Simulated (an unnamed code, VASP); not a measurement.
# SnSeS in two plane-wave programs, part 3 of 3

Wanted: the spread between two codes on one cell, functional and k mesh. The cell is taken from a series of runs on this material, whose earlier steps may have relaxed, scaled, displaced or heated it; both programs get it as it stands.

VASP 6.6.1 and the unnamed code.

So far: Set-up; VASP: zone-centre phonons, PBEsol, pair 1; the unnamed code: zone-centre phonons, PBEsol, pair 1; Differences; VASP: zone-centre phonons, PBEsol, pair 2; the unnamed code: zone-centre phonons, PBEsol, pair 2.

## (8) VASP: zone-centre phonons, PBEsol, pair 3

Level of this step: PBEsol; plane waves and PAW (Sn_d, S, Se) (VASP).

Second derivatives magnify differences that forces hide, and they need a tight electronic threshold.

The input, INCAR:

```
SYSTEM = SnSeS
PREC = Accurate
ENCUT = 500
EDIFF = 1E-08
NELM = 120
ISMEAR = 0
SIGMA = 0.01
LREAL = .FALSE.
ALGO = Normal
GGA = PS
NBANDS = 19
LORBIT = 11
LWAVE = .FALSE.
LCHARG = .FALSE.
ISIF = 2
LDIPOL = .TRUE.
IDIPOL = 3
DIPOL = 0.5 0.5 0.332
LVHAR = .TRUE.
IBRION = 8
LASPH = .TRUE.
GGA_COMPAT = .FALSE.
EFERMI = MIDGAP
NELMDL = -8
KPAR = 2
```

The input, POSCAR:

```
SnSeS
1.0
    3.9107588278      0.0000000000      0.0000000000
   -1.9553794139      3.2255395170      0.0000000000
    0.0000000000      0.0000000000     30.0000000000
Sn S Se
1 1 1
Direct
    0.0007664218      0.0015328437      0.3339127981
    0.3330306654      0.6660613308      0.3812942044
    0.6662029126      0.3324058254      0.2814596643
```

The input, KPOINTS:

```
Automatic mesh
0
Gamma
9 9 1
0 0 0
```

The projector-augmented-wave data sets are Sn_d, S and Se (PBE family, release 64).

Command:

```bash
mpirun -np 2 vasp_std
```

Numbers of over 12 decimals in the logs are rounded to 6 here.

Log:

```text
[... set-up lines as in an earlier step ...]
 entering main loop
       N       E                     dE             d eps       ncg     rms          rms(c)
DAV:   1     0.177023118309E+03    0.17702E+03   -0.10246E+04  1150   0.987E+02
DAV:   2     0.864226094621E+01   -0.16838E+03   -0.16391E+03  1263   0.216E+02
DAV:   3    -0.132729165626E+02   -0.21915E+02   -0.21850E+02  1228   0.901E+01
DAV:   4    -0.138791734321E+02   -0.60626E+00   -0.60522E+00  1368   0.180E+01
[...]
DAV:  28    -0.134874151683E+02   -0.45105E-07    0.39861E-10  1078   0.686E-05    0.396E-05
DAV:  29    -0.134874152048E+02   -0.36514E-07    0.40974E-10   938   0.477E-05    0.127E-05
DAV:  30    -0.134874152131E+02   -0.82873E-08    0.53350E-10   903   0.385E-05
   1 F= -.13487415E+02 E0= -.13487415E+02  d E =0.000000E+00
 Linear response reoptimize wavefunctions to high precision
DAV:   1    -0.134874152144E+02   -0.13783E-08    0.56921E-10   982   0.222E-05
DAV:   2    -0.134874152145E+02   -0.45475E-10    0.56796E-10   681   0.855E-06
 Linear response DOF=           9
 Linear response progress:
[...]
RMM:  11    -0.786629708391E-01   -0.13599E-07   -0.64510E-08  2022   0.489E-05    0.121E-05
RMM:  12    -0.786630165832E-01   -0.45744E-07   -0.10867E-07  1979   0.419E-05    0.544E-06
RMM:  13    -0.786630072942E-01    0.92890E-08    0.12073E-09  1981   0.286E-05    0.298E-06
 first order change of Fermi-energy  -0.40791E-01
 force on displaced ion       3 direction 2 :  -0.000  -3.522  -0.389
 Linear response progress:
  Degree of freedom:   9/  9
       N       E                     dE             d eps       ncg     rms          rms(c)
RMM:   1    -0.128603425739E+00   -0.12860E+00   -0.14571E-02  2239   0.176E+00
RMM:   2    -0.108948310709E+00    0.19655E-01   -0.10275E-02  1923   0.528E-01    0.151E-01
RMM:   3    -0.107391834792E+00    0.15565E-02   -0.24751E-03  1728   0.209E-01    0.806E-02
RMM:   4    -0.107206815091E+00    0.18502E-03   -0.26085E-04  1836   0.846E-02    0.380E-02
[...]
RMM:  22    -0.107599945150E+00   -0.62962E-07    0.11392E-08  1825   0.527E-06    0.845E-07
RMM:  24    -0.107600023799E+00   -0.18580E-07    0.14107E-10  1583   0.307E-06    0.212E-07
RMM:  25    -0.107600033484E+00   -0.96849E-08   -0.21271E-10  1418   0.263E-06    0.780E-08
 first order change of Fermi-energy  -0.15604E+01
 force on displaced ion       3 direction 3 :   0.000  -0.367 -10.111
 Linear response finished
```

OUTCAR, selected parts (step 8):

```text
  Total       -2.1875018     -0.6238802      0.0181725      0.0000000     -0.0019887      0.0000000
  in kB       -9.2613511     -2.6413572      0.0769379      0.0000000     -0.0084196      0.0000000
  external PRESSURE =      -3.9419235 kB  Pullay stress =       0.0000000 kB

 POSITION                                       TOTAL-FORCE (eV/Angst)
 -----------------------------------------------------------------------------------
     -0.00000      0.00494     10.01738        -0.000000      0.004216      0.011096
      0.00000      2.14841     11.43883        -0.000000     -0.002967      0.006681
      1.95538      1.07219      8.44379         0.000000     -0.001250     -0.017776
 -----------------------------------------------------------------------------------
    total drift:                               -0.000009      0.000319      0.000897

[... 1 part as in an earlier step ...]

[... 1 further part left out ...]
```

## (9) the unnamed code: zone-centre phonons, PBEsol, pair 3

The same cell, functional and mesh now go to the unnamed code, which takes its cutoff from its data sets.

The cell is taken from a series of runs on this material, whose earlier steps may have relaxed, scaled, displaced or heated it; both programs get it as it stands.

The input, input.yaml:

```yaml
crystal:
  lattice:
    - [3.9107588278, 0.0, 0.0]
    - [-1.9553794139, 3.225539517, 0.0]
    - [0.0, 0.0, 30.0]
  atoms:
    - { symbol: Sn, position: [0.0007664218, 0.0015328437, 0.3339127981] }
    - { symbol: S, position: [0.3330306654, 0.6660613308, 0.3812942044] }
    - { symbol: Se, position: [0.6662029127, 0.3324058254, 0.2814596643] }
  periodic: [true, true, false]
kpoints:
  mp_grid: { grid: [9, 9, 1] }
hamiltonian:
  xc: pbesol
  pseudopotentials: { kind: paw, paw: { folder: soft_1 }, xc_functional: pbe }
scf:
  occupations: { method: fixed }
output:
  eigenvalues: true
phonons:
  method: dfpt
```

Command:

```bash
dft run input.yaml --threads 8 --pin off --max-ram 16384MiB --backend cpu --events-out ev --progress --plain --runs-dir out
```

Log:

```text
[...]
Crystal: 3 atoms, lattice volume = 378.429 Å³
Basis set: ecut = 420 eV, 7421 PW (Γ), exchange–correlation on 54×54×432 points (8 copies of the dense FFT grid, shifted against one another)
Bands: 22, of which v1, the nominal top of the filled ones, is band 18 counted from 1 (17 counted from 0)
Symmetry: 2 space group operations
k-points: 25 of 81 (time reversal used)
[...]
k-point 2: bands = [... 14 lower, -8.2656, -7.9655, -7.0810, -6.6419, -4.3533, -2.4169, -0.9551, -0.6474]
  k-point 24: bands = [... 14 lower, -9.4678, -8.5402, -7.5002, -6.6909, -4.0090, -1.1434, -0.4463, -0.1174]
[...]
ASR residual: 1.561e-4 → 0.000e0 eV/Å²; symmetrization residual: 1.115e-5 eV/Å²
  ASR residual per site (eV/Å²): 5.03e-5 1.56e-4 4.72e-5
  Γ frequencies (cm⁻¹): 0.00 0.00 0.00 126.88 134.32 164.70 190.63 211.54 309.55
[...]
[key lines of the parts left out:]
SCF converged after 13 iterations
Free energy (F): -12259.966641 eV
Fermi energy:    -6.331937 eV
```

Wall time 33 s (8 threads of Arm Neoverse V2, shared host); peak memory 1.4 GiB.

## (10) Comparison

What differs besides the data sets and the points named for the pairs above, as far as they apply: the data sets hold 36 valence electrons in the unnamed code (on its PAW soft_1 files) and 26 in VASP. Total energies have different zeros and are not compared.

Both answers:

| quantity | unnamed code | VASP | difference |
| --- | --- | --- | --- |
| frequency 1 of the sorted lists (cm⁻¹) | 0.0 | -47.0 | +47.0 |

That frequency is where the two lists differ most. Here are all the zone-centre modes by rising frequency (cm⁻¹; imaginary ones negative). Three are rigid translations and should lie at zero:

| program | modes |
| --- | --- |
| unnamed code | 0.0, 0.0, 0.0, 126.9, 134.3, 164.7, 190.6, 211.5, 309.6 |
| VASP | -47.0, -0.3, -0.2, 127.0, 134.3, 163.2, 189.3, 207.6, 319.5 |

Not compared: the zone-centre modes one by one (VASP has an acoustic mode far from zero). Where the cell holds vacuum, a pressure given here is an average over it and none of the material.

## (11) Summary of results

| Quantity | Value |
| --- | --- |
| difference in frequency 1 of the sorted lists (zone-centre phonons, PBEsol, pair 1) | 47 cm⁻¹ |
| difference in frequency 1 of the sorted lists (zone-centre phonons, PBEsol, pair 2) | 47 cm⁻¹ |
| difference in frequency 1 of the sorted lists (zone-centre phonons, PBEsol, pair 3) | 47 cm⁻¹ |

The difference in frequency 1 of the sorted lists is 47 cm⁻¹ (zone-centre phonons, PBEsol, pair 1). The data sets hold unlike numbers of valence electrons (36 in the unnamed code and 26 in VASP), so part of the differences may come from the potentials. What causes the difference of the zone-centre phonons, PBEsol, pair 1 pair stays open here. What causes the difference of the zone-centre phonons, PBEsol, pair 2 pair stays open here. What causes the difference of the zone-centre phonons, PBEsol, pair 3 pair stays open here. How closely two codes agree says nothing of how well the functional describes the real material.

## Correction: the dipole correction in a response run

Steps 2 and 5, named below, aren't in this part.

The input of VASP's phonon run in step 8 combines linear response (IBRION = 8) with the dipole correction (LDIPOL). VASP doesn't warn of that, but in this version the combination can spoil the modes that move atoms along the normal. The modes show it: a free slab can be moved in any direction at no cost, so three of them must be zero, yet only two lie within 10 cm⁻¹ of zero.

The rerun leaves the dipole correction out. Changes to INCAR:

```diff
-LDIPOL = .TRUE.
-IDIPOL = 3
-DIPOL = 0.5 0.5 0.332
-LVHAR = .TRUE.
```

VASP rounds the bands to 24 for these ranks. Before and after:

| run | LDIPOL |
| --- | --- |
| first run | on |
| rerun | off |
| finite displacements | on |

The modes in cm⁻¹, with imaginary ones negative and each column sorted, so that a row need not be the same vibration throughout:

| no. | first run | rerun | finite displacements | unnamed code, unchanged |
| --- | --- | --- | --- | --- |
| 1 | -47.0 | -0.3 | -0.2 | 0.0 |
| 2 | -0.3 | -0.3 | -0.2 | 0.0 |
| 3 | -0.2 | -0.1 | -0.1 | 0.0 |
| 4 | 127.0 | 127.0 | 127.1 | 126.9 |
| 5 | 134.3 | 134.4 | 134.4 | 134.3 |
| 6 | 163.2 | 163.1 | 163.3 | 164.7 |
| 7 | 189.3 | 189.1 | 189.3 | 190.6 |
| 8 | 207.6 | 211.9 | 211.9 | 211.5 |
| 9 | 319.5 | 309.9 | 310.4 | 309.6 |

Finite displacements (IBRION = 6) are an independent check, and do work with the dipole correction. Row by row, the rerun and that check differ by at most 0.5 cm⁻¹. The first run was on 2 MPI ranks of AMD EPYC 7R43 (Zen 3), shared host. The new runs used another build of VASP 6.6.1, on 16 MPI ranks of AMD EPYC (Zen 4) in a virtual machine, shared host.

Other runs of this study shared this setting, and were rerun too (modes are numbered from the lowest):

| run | quantity | first | rerun |
| --- | --- | --- | --- |
| PBEsol phonon run, first cell vector 3.874 Å (step 2) | mode 1 (cm⁻¹) | -46.8 | -0.5 |
|  | mode 9 (cm⁻¹) | 322.5 | 312.8 |
| PBEsol phonon run, first cell vector 3.725 Å (step 5) | mode 1 (cm⁻¹) | -46.8 | -0.2 |
|  | mode 9 (cm⁻¹) | 322.5 | 312.8 |

Row by row, the first run and the rerun differ most at no. 1 (-47.0 against -0.3 cm⁻¹) and no. 9 (319.5 against 309.9 cm⁻¹). Row by row, the rerun and the unnamed code differ by at most 1.6 cm⁻¹. These values supersede the first ones. Other numbers and conclusions above still rest on the first settings, and may be off too.

[Lines on the potential files, build, host, timing and source positions are cut from VASP's logs without a mark.]

[Logs are printed without paths, hosts, clocks, repeated set-up lines and the standing remarks that a program may print on its own settings, such as how far it seeks lower states.]

[Hosts, paths, dates, database ids (printed as entryN), source tags and the programs' standing remarks are cut or masked in the printed files.]

[VASP runs that did not converge can be left out without a line of their own.]
